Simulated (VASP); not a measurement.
# NaCl: GW quasiparticle gap

How does the gap of NaCl change from the starting functional to GW? The cell is of the rock-salt type, one of the forms listed for this formula. The start is a cell from a database of measured crystal structures.

Program: VASP 6.6.1. Level of theory: PBE; plane waves and PAW (Na_sv_GW, Cl_GW), in the first sound run; inputs show where later runs differ. Results are calculated unless marked as measured.

Most raw output is cut from this account.

The database entry behind the starting cell differs from later determinations by our own check (an axis about 0.4 % short against later determinations), so it need not match the best structure at ambient conditions.

### 1. Set-up

Symmetry: Fm-3m, No. 225, cubic system. Conventional cell: a = 5.620 Å, b = 5.620 Å, c = 5.620 Å, α = 90.00°, β = 90.00°, γ = 90.00°. Nearest to Na lie 6 Cl at 2.81 Å. Nearest to Cl lie 6 Na at 2.81 Å. Farther neighbours and most contacts between anions are not listed.

### 2. Ground state

The orbitals come from a self-consistent PBE run with a tight EDIFF and a narrow smearing. KPOINTS_OPT adds the bands along a path, which shows whether the mesh holds the band edges.

File INCAR:

```
SYSTEM = NaCl
PREC = Accurate
ENCUT = 400
EDIFF = 1E-08
NELM = 100
ISMEAR = 0
SIGMA = 0.01
LREAL = .FALSE.
ALGO = Normal
GGA = PE
NBANDS = 14
LORBIT = 11
LWAVE = .TRUE.
LCHARG = .FALSE.
KPAR = 8
```

File POSCAR:

```
NaCl
1.0
    0.0000000000      2.8100000000      2.8100000000
    2.8100000000      0.0000000000      2.8100000000
    2.8100000000      2.8100000000      0.0000000000
Na Cl
1 1
Direct
    0.0000000000      0.0000000000      0.0000000000
    0.5000000000      0.5000000000      0.5000000000
```

File KPOINTS:

```
Automatic mesh
0
Gamma
6 6 6
0 0 0
```

File KPOINTS_OPT:

```
Line mode
12
Line-mode
Reciprocal
  0.00000000   0.00000000   0.00000000 GAMMA
  0.50000000   0.00000000   0.50000000 X

  0.50000000   0.00000000   0.50000000 X
  0.50000000   0.25000000   0.75000000 W

  0.50000000   0.25000000   0.75000000 W
  0.37500000   0.37500000   0.75000000 K

  0.37500000   0.37500000   0.75000000 K
  0.00000000   0.00000000   0.00000000 GAMMA

  0.00000000   0.00000000   0.00000000 GAMMA
  0.50000000   0.50000000   0.50000000 L

  0.50000000   0.50000000   0.50000000 L
  0.62500000   0.25000000   0.62500000 U

  0.62500000   0.25000000   0.62500000 U
  0.50000000   0.25000000   0.75000000 W

  0.50000000   0.25000000   0.75000000 W
  0.50000000   0.50000000   0.50000000 L

  0.50000000   0.50000000   0.50000000 L
  0.37500000   0.37500000   0.75000000 K

  0.62500000   0.25000000   0.62500000 U
  0.50000000   0.00000000   0.50000000 X
```

The projector-augmented-wave data sets are Na_sv_GW and Cl_GW (PBE family, release 64).

Started as:

```
$ mpirun -np 8 vasp_std
```

Run time: 8.2 s. Hardware: 8 MPI ranks of Intel Xeon Platinum 8259CL at 2.50GHz (Skylake/Cascade Lake), shared host; peak memory 1.3 GiB; 55 s of CPU time.

This step gave:

* free energy (TOTEN): -8.850 eV
* Fermi energy: -0.7601 eV
* pressure: 0.07402 GPa
* least gap on mesh and path: 5.156 eV
* least direct gap on mesh and path: 5.156 eV

The highest empty bands on the path are converged less tightly, to about 0.1 eV. The electronic bands at the labelled points (eV, zero at the valence-band top; v1 is the highest filled band, c1 the lowest empty one):

```
          point     v3     v2     v1    c1     c2     c3     c4
              Γ   0.00   0.00   0.00  5.16  11.05  11.05  11.05
0.45 of the way  -0.96  -0.28  -0.28  6.90   9.28  11.04  12.19
              X  -1.69  -0.61  -0.61  7.56   8.04  11.40  14.88
0.45 of the way  -1.58  -0.77  -0.68  7.99   8.45  10.97  12.94
              W  -1.21  -1.21  -0.76  8.85   9.70   9.70  11.37
0.55 of the way  -1.38  -1.12  -0.61  8.52   9.12  10.36  12.02
              K  -1.43  -1.13  -0.50  8.24   9.04  10.59  12.75
0.45 of the way  -1.33  -0.56  -0.19  7.59   9.64  10.55  11.79
              Γ   0.00   0.00   0.00  5.16  11.05  11.05  11.05
0.45 of the way  -0.98  -0.12  -0.12  6.46  10.05  11.36  11.36
              L  -1.95  -0.27  -0.27  7.28  10.72  10.92  10.92
0.55 of the way  -1.70  -0.76  -0.37  8.18   9.67  10.38  11.66
              U  -1.43  -1.13  -0.50  8.24   9.04  10.59  12.75
0.55 of the way  -1.36  -1.12  -0.65  8.61   9.17  10.27  11.85
              W  -1.21  -1.21  -0.76  8.85   9.70   9.70  11.37
0.45 of the way  -1.63  -0.84  -0.45  8.50   9.44  10.20  11.78
              L  -1.95  -0.27  -0.27  7.28  10.72  10.92  10.92
0.45 of the way  -1.78  -0.63  -0.35  7.97   9.88  10.50  11.45
              K  -1.43  -1.13  -0.50  8.24   9.04  10.59  12.75
      jump to U  -1.43  -1.13  -0.50  8.24   9.04  10.59  12.75
0.45 of the way  -1.61  -0.80  -0.57  7.83   8.37  11.11  13.62
              X  -1.69  -0.61  -0.61  7.56   8.04  11.40  14.88
```

Of the projections kept (Na, Cl), the largest for each band there; the rest of the weight can lie on other orbitals:

```
point       v3       v2       v1       c1       c2       c3       c4
    Γ  Cl 0.99  Cl 0.99  Cl 0.99  Cl 0.85  Cl 0.79  Cl 0.79  Cl 0.79
    X  Cl 0.95  Cl 0.97  Cl 0.97  Cl 0.70  Cl 0.73  Cl 0.81  Na 0.50
    W  Cl 0.96  Cl 0.96  Cl 0.99  Cl 0.78  Cl 0.83  Cl 0.83  Na 0.52
    K  Cl 0.95  Cl 0.98  Cl 0.98  Cl 0.64  Cl 0.85  Cl 0.83  Cl 0.60
    Γ  Cl 0.99  Cl 0.99  Cl 0.99  Cl 0.85  Cl 0.79  Cl 0.79  Cl 0.79
    L  Cl 0.98  Cl 0.99  Cl 0.99  Cl 0.60  Cl 0.90  Cl 0.58  Cl 0.58
```

The cell has a gap of 5.16 eV on mesh and path.

### 3. Empty bands, functional PBE

The next step needs empty bands that the ground-state run didn't converge, so the Hamiltonian is diagonalised exactly for NBANDS bands, in a single step. LOPTICS writes the k-derivatives of the orbitals (WAVEDER), which give the long-wavelength limit of the screening.

File INCAR:

```
SYSTEM = NaCl
PREC = Accurate
ENCUT = 400
ISMEAR = 0
SIGMA = 0.01
LREAL = .FALSE.
GGA = PE
NBANDS = 288
ALGO = Exact
NELM = 1
LWAVE = .TRUE.
LCHARG = .FALSE.
LOPTICS = .TRUE.
NEDOS = 1000
CSHIFT = 0.1
```

POSCAR is that of step 2.

KPOINTS is that of step 2.

Started as:

```
$ mpirun -np 8 vasp_std
```

The job ended after 7.6 s (8 MPI ranks; peak memory 1.2 GiB).

The gap is read at the computed k points alone, so it is an upper bound if they miss the band edges.

Numbers from this step:

```
gap on the k-mesh              : 5.156 eV
least direct gap on the k-mesh : 5.156 eV
```

WAVECAR now holds 288 bands for 16 electrons. Its independent-particle dielectric tensor has xx, yy, zz = 2.8, 2.8, 2.8 on this mesh, which isn't tested for convergence in mesh or bands and lacks local fields.

### 4. evGW0

This step: evGW0 on PBE; plane waves and PAW (Na_sv_GW, Cl_GW) (VASP 6.6.1).

The lowest NBANDSGW levels in G are updated for four passes while W stays fixed, so the result depends less on the starting levels.

File INCAR:

```
SYSTEM = NaCl
PREC = Accurate
ENCUT = 400
ISMEAR = 0
SIGMA = 0.01
LREAL = .FALSE.
GGA = PE
NBANDS = 288
ALGO = EVGW0
NELMGW = 4
ENCUTGW = 200
NOMEGA = 48
PRECFOCK = Fast
NBANDSGW = 16
LWAVE = .FALSE.
LCHARG = .FALSE.
```

POSCAR is that of step 3.

KPOINTS is that of step 3.

Started as:

```
$ mpirun -np 8 vasp_std
```

Wall time 17 min (8 MPI ranks); peak memory 3.3 GiB.

Numbers from this step:

* quasiparticle gap on the mesh: 8.630 eV
* smallest direct quasiparticle gap on the mesh: 8.630 eV
* gap of the starting orbitals on the mesh: 5.156 eV

QP gap by iteration, by row:

```
iteration  gap (eV)  direct gap (eV)
        1     8.117            8.117
        2     8.551            8.551
        3     8.618            8.618
        4      8.63             8.63
```

GW takes the gap from 5.156 to 8.630 eV. The last pass still moved it by +11 meV. The value holds for 288 bands, ENCUTGW = 200 eV and this mesh, and isn't shown to be converged in them.

### 5. QPGW0

This step: QPGW0 on PBE; plane waves and PAW (Na_sv_GW, Cl_GW) (VASP 6.6.1).

Here the orbitals are updated too, by diagonalising a Hermitian self-energy in the bands up to NBANDSGW.

INCAR: that of step 4 with these lines changed.

```diff
@@ -8,3 +8,3 @@
 NBANDS = 288
-ALGO = EVGW0
+ALGO = QPGW0
 NELMGW = 4
@@ -13,3 +13,3 @@
 PRECFOCK = Fast
-NBANDSGW = 16
+NBANDSGW = 24
 LWAVE = .FALSE.
```

POSCAR is that of step 4.

KPOINTS is that of step 4.

Started as:

```
$ mpirun -np 8 vasp_std
```

It took 57 min on 8 MPI ranks; peak memory 6 GiB.

This step gave:

- quasiparticle gap on the mesh: 8.768 eV
- smallest direct quasiparticle gap on the mesh: 8.768 eV

QP gap by iteration, by row:

```
iteration  gap (eV)  direct gap (eV)
        1     8.108            8.108
        2     8.585            8.585
        3     8.715            8.715
        4     8.768            8.768
```

GW takes the gap from 5.156 to 8.768 eV. That is +139 meV against evGW0 on PBE. The last pass still moved it by +54 meV. The value holds for 288 bands, ENCUTGW = 200 eV and this mesh, and isn't shown to be converged in them.

### 6. Orbitals for another starting point

This step: PBE; plane waves and PAW (Na_sv_GW, Cl_GW) (VASP 6.6.1).

A hybrid converges faster from good orbitals, so a cheap PBE run writes WAVECAR first.

File INCAR:

```
SYSTEM = NaCl
PREC = Accurate
ENCUT = 400
EDIFF = 1E-05
NELM = 100
ISMEAR = 0
SIGMA = 0.01
LREAL = .FALSE.
ALGO = Normal
GGA = PE
NBANDS = 14
LORBIT = 11
LWAVE = .TRUE.
LCHARG = .FALSE.
KPAR = 8
```

POSCAR is that of step 5.

KPOINTS is that of step 5.

Started as:

```
$ mpirun -np 8 vasp_std
```

It took 5.6 s on 8 MPI ranks; peak memory 1.2 GiB; 28 s of CPU time.

Numbers from this step:

* Fermi energy: -0.7483 eV
* pressure: 0.08437 GPa
* gap on the k-mesh: 5.155 eV
* least direct gap on the k-mesh: 5.155 eV

The run ends at a pressure of 0.08 GPa.

### 7. Another starting point

This step: HSE06; plane waves and PAW (Na_sv_GW, Cl_GW) (VASP 6.6.1).

To see how much the result owes to its start, the ground state is made again with HSE06. EDIFF is tight for accurate orbitals, and a narrow smearing avoids fractional occupations.

File INCAR:

```
SYSTEM = NaCl
PREC = Accurate
ENCUT = 400
EDIFF = 1E-08
NELM = 100
ISMEAR = 0
SIGMA = 0.01
LREAL = .FALSE.
ALGO = Normal
LHFCALC = .TRUE.
AEXX = 0.25
GGA = PE
HFSCREEN = 0.2
LASPH = .TRUE.
NBANDS = 14
PRECFOCK = Fast
LORBIT = 11
LWAVE = .TRUE.
LCHARG = .FALSE.
KPAR = 8
```

POSCAR is that of step 6.

KPOINTS is that of step 6.

The run starts from files that an earlier step left in the folder.

Started as:

```
$ mpirun -np 8 vasp_std
```

It took 3.6 min on 8 MPI ranks; peak memory 2 GiB.

The PAW data sets were made with PBE, which is usual practice but a small mismatch for other functionals.

This step gave:

```yaml
free_energy_toten: -9.934 eV
fermi_energy: -1.803 eV
gap_on_the_k_mesh: 6.573 eV
least_direct_gap_on_the_k_mesh: 6.573 eV
```

### 8. Empty bands, functional HSE06

ALGO = Exact makes the empty bands from the converged ground state in one step. LOPTICS writes the k-derivatives of the orbitals (WAVEDER), which give the long-wavelength limit of the screening.

File INCAR:

```
SYSTEM = NaCl
PREC = Accurate
ENCUT = 400
ISMEAR = 0
SIGMA = 0.01
LREAL = .FALSE.
LHFCALC = .TRUE.
AEXX = 0.25
GGA = PE
HFSCREEN = 0.2
LASPH = .TRUE.
NBANDS = 288
PRECFOCK = Fast
ALGO = Exact
NELM = 1
LWAVE = .TRUE.
LCHARG = .FALSE.
LOPTICS = .TRUE.
NEDOS = 1000
CSHIFT = 0.1
```

POSCAR is that of step 7.

KPOINTS is that of step 7.

The WAVECAR or CHGCAR of an earlier step is read.

Started as:

```
$ mpirun -np 8 vasp_std
```

It took 9.2 min on 8 MPI ranks; peak memory 2.4 GiB.

### 9. G0W0

This step: G0W0 on HSE06; plane waves and PAW (Na_sv_GW, Cl_GW) (VASP 6.6.1).

One pass of GW corrects the levels to first order, with G and W from the starting orbitals.

File INCAR:

```
SYSTEM = NaCl
PREC = Accurate
ENCUT = 400
ISMEAR = 0
SIGMA = 0.01
LREAL = .FALSE.
LHFCALC = .TRUE.
AEXX = 0.25
GGA = PE
HFSCREEN = 0.2
LASPH = .TRUE.
NBANDS = 288
PRECFOCK = Fast
ALGO = EVGW0
NELMGW = 1
ENCUTGW = 200
NOMEGA = 48
NBANDSGW = 16
LWAVE = .FALSE.
LCHARG = .FALSE.
```

POSCAR is that of step 8.

KPOINTS is that of step 8.

The WAVECAR or CHGCAR of an earlier step is read.

Started as:

```
$ mpirun -np 8 vasp_std
```

It took 4.2 min on 8 MPI ranks; peak memory 3.9 GiB; 31 min of CPU time.

This step gave:

| Item | Value |
| --- | --- |
| quasiparticle gap on the mesh | 8.753 eV |
| smallest direct quasiparticle gap on the mesh | 8.753 eV |
| gap of the starting orbitals on the mesh | 6.573 eV |

GW takes the gap from 6.573 to 8.753 eV. That is +636 meV against the one-shot pass on PBE. The value holds for 288 bands, ENCUTGW = 200 eV and this mesh, and isn't shown to be converged in them.

### 10. Summary

This step: GW series: evGW0 on PBE, QPGW0 on PBE, G0W0 on HSE06; plane waves and PAW (VASP 6.6.1).

No new run; the numbers come from the runs before.

Cost is wall time times ranks on a shared host, with the step that makes the empty bands. GW runs:

```
        level  bands  ENCUTGW (eV)  NOMEGA  k mesh  starting gap (eV)  quasiparticle gap (eV)  direct gap (eV)  cost (core minutes)
 evGW0 on PBE    288           200      48   6x6x6              5.156                    8.63             8.63                135.7
 QPGW0 on PBE    288           200      48   6x6x6              5.156                   8.768            8.768                454.8
G0W0 on HSE06    288           200      48   6x6x6              6.573                   8.753            8.753                107.2
```

### 11. Results

```
evGW0 on PBE, 288 bands, ENCUTGW 200 eV, NOMEGA 48, mesh 6×6×6  : 5.156 → 8.630 eV
QPGW0 on PBE, 288 bands, ENCUTGW 200 eV, NOMEGA 48, mesh 6×6×6  : 5.156 → 8.768 eV
G0W0 on HSE06, 288 bands, ENCUTGW 200 eV, NOMEGA 48, mesh 6×6×6 : 6.573 → 8.753 eV
```

evGW0 gives a quasiparticle gap of 8.630 eV on the mesh, 3.47 eV over the PBE gap on the same mesh. On mesh and path the starting valence top lies at Γ and the conduction bottom at Γ, so the starting gap is direct. Both points lie on the GW mesh. Over the final values of the levels run here the gap spans 8.63 to 8.77 eV. In evGW0 the first pass, which is the one-shot result, gives 8.117 eV and pass 4 gives 8.630 eV; the last pass changed the gap by +11 meV, so more passes would move it further. In QPGW0 the first pass gives 8.108 eV and pass 4 gives 8.768 eV; the last pass changed the gap by +54 meV, so more passes would move it further. One-shot gaps: 8.117 eV from PBE and 8.753 eV from HSE06. The starting gaps span 1.42 eV and the one-shot gaps 0.64 eV. Bands, response cutoff and mesh weren't tested for convergence. Not tabulated here, as repeats of values shown or as unfit to read for their mesh, reference level or band range: eps2 curves (empty bands); eps1 curves and static values (empty bands); gaps (empty bands).

### Correction: the frequency grid was too coarse

VASP gave no warning about it, but the frequency grid of the run of step 4 is coarse. NOMEGA = 48 has to cover frequencies up to 270 eV, and near 10 eV its points are 1.55 eV apart. Unless CSHIFT is set, fewer frequencies also mean a wider broadening of the response, and a wide broadening shifts the quasiparticle levels.

The cure is more frequencies, with the end of the grid's dense part (OMEGAMAX) set by hand. CSHIFT is fixed as well, or the broadening would change with every grid. After a fresh ground state and empty bands, the GW step runs with these changes:

```diff
-NOMEGA = 48
+NOMEGA = 384
+MAXMEM = 1400
+OMEGAMAX = 30
+CSHIFT = 0.2
```

MAXMEM only caps each rank's memory. Started by `mpirun -np 16 vasp_std`, it gives these band edges in OUTCAR:

```text
 k-point   1 :       0.0000    0.0000    0.0000
  band No. old QP-enery  QP-energies   sigma(KS)   T+V_ion+V_H  V^pw_x(r,r')   Z            occupation Imag(sigma)
    ...
      8      -3.3754      -3.3862     -17.0491      13.6602     -18.8681       0.7996       2.0000       0.0217
      9       5.1835       5.1836      -7.2613      12.4450      -4.1182       0.8616       0.0000      -0.0317
```

The series that tests it:

| run | NOMEGA | OMEGAMAX (eV) | CSHIFT (eV) | spacing near 10 eV (eV) | gap (eV) | wall time |
| --- | --- | --- | --- | --- | --- | --- |
| first run | 48 | default | default | 1.55 | 8.630 | 17 min |
| the same again | 48 | default | default | 1.55 | 8.630 | 21 min |
| test | 192 | 30 | 0.4 | 0.30 | 8.582 | 14 min |
| test | 192 | 30 | 0.2 | 0.30 | 8.569 | 15 min |
| rerun | 384 | 30 | 0.2 | 0.15 | 8.570 | 28 min |

Doubling the grid from 192 to 384 points moves the gap by 1 meV. Halving the broadening from 0.4 to 0.2 eV moves it by 13 meV. That leaves about 0.02 eV of doubt from the frequency integration. The first run was on 8 MPI ranks of Intel Xeon Platinum 8259CL at 2.50GHz (Skylake/Cascade Lake), shared host. The new runs used another build of VASP 6.6.1, on 16 MPI ranks of AMD EPYC (Zen 4) in a virtual machine, shared host.

Each of these GW runs was repeated in this way:

| run | first gap (eV) | rerun (eV) | change (eV) | NOMEGA | last doubling (eV) | wall time, on various hosts |
| --- | --- | --- | --- | --- | --- | --- |
| evGW0 on PBE (step 4) | 8.630 | 8.570 | -0.060 | 48 → 384 | +0.001 | 17 min (8 ranks) → 28 min (16 ranks) |
| QPGW0 on PBE (step 5) | 8.768 | 8.709 | -0.060 | 48 → 384 | 0.000 | 57 min (8 ranks) → 60 min (8 ranks) |
| G0W0 on HSE06 (step 9) | 8.753 | 8.720 | -0.033 | 48 → 384 | -0.001 | 4.2 min (8 ranks) → 5.8 min (16 ranks) |

The gaps move by -0.060 to -0.033 eV. The reruns' values replace the first ones, but for the doubts below. Anything else that rests on VASP's first quasiparticle levels still carries the first grid's error. The reruns keep the bands, response cutoff and k mesh of the first, so they say nothing about convergence in those.

- QPGW0 on PBE (step 5). Iterated levels are sensitive to grid and broadening: over the finer runs of its series the gap ranges from 8.71 to 8.72 eV, so the rerun's is at least that uncertain. The last of its 4 passes still moves the gap by 0.05 eV, so it hasn't reached self-consistency.

[Lines on the potential files, build, host, timing and source positions are cut from VASP's logs without a mark.]

[Logs are printed without paths, hosts, clocks, repeated set-up lines and the standing remarks that a program may print on its own settings, such as how far it seeks lower states.]

[Hosts, paths, dates, database ids (printed as entryN), source tags and the programs' standing remarks are cut or masked in the printed files.]

[Pressures printed for these runs are not shown converged in the cutoff: they can be off by several GPa and have the wrong sign.]
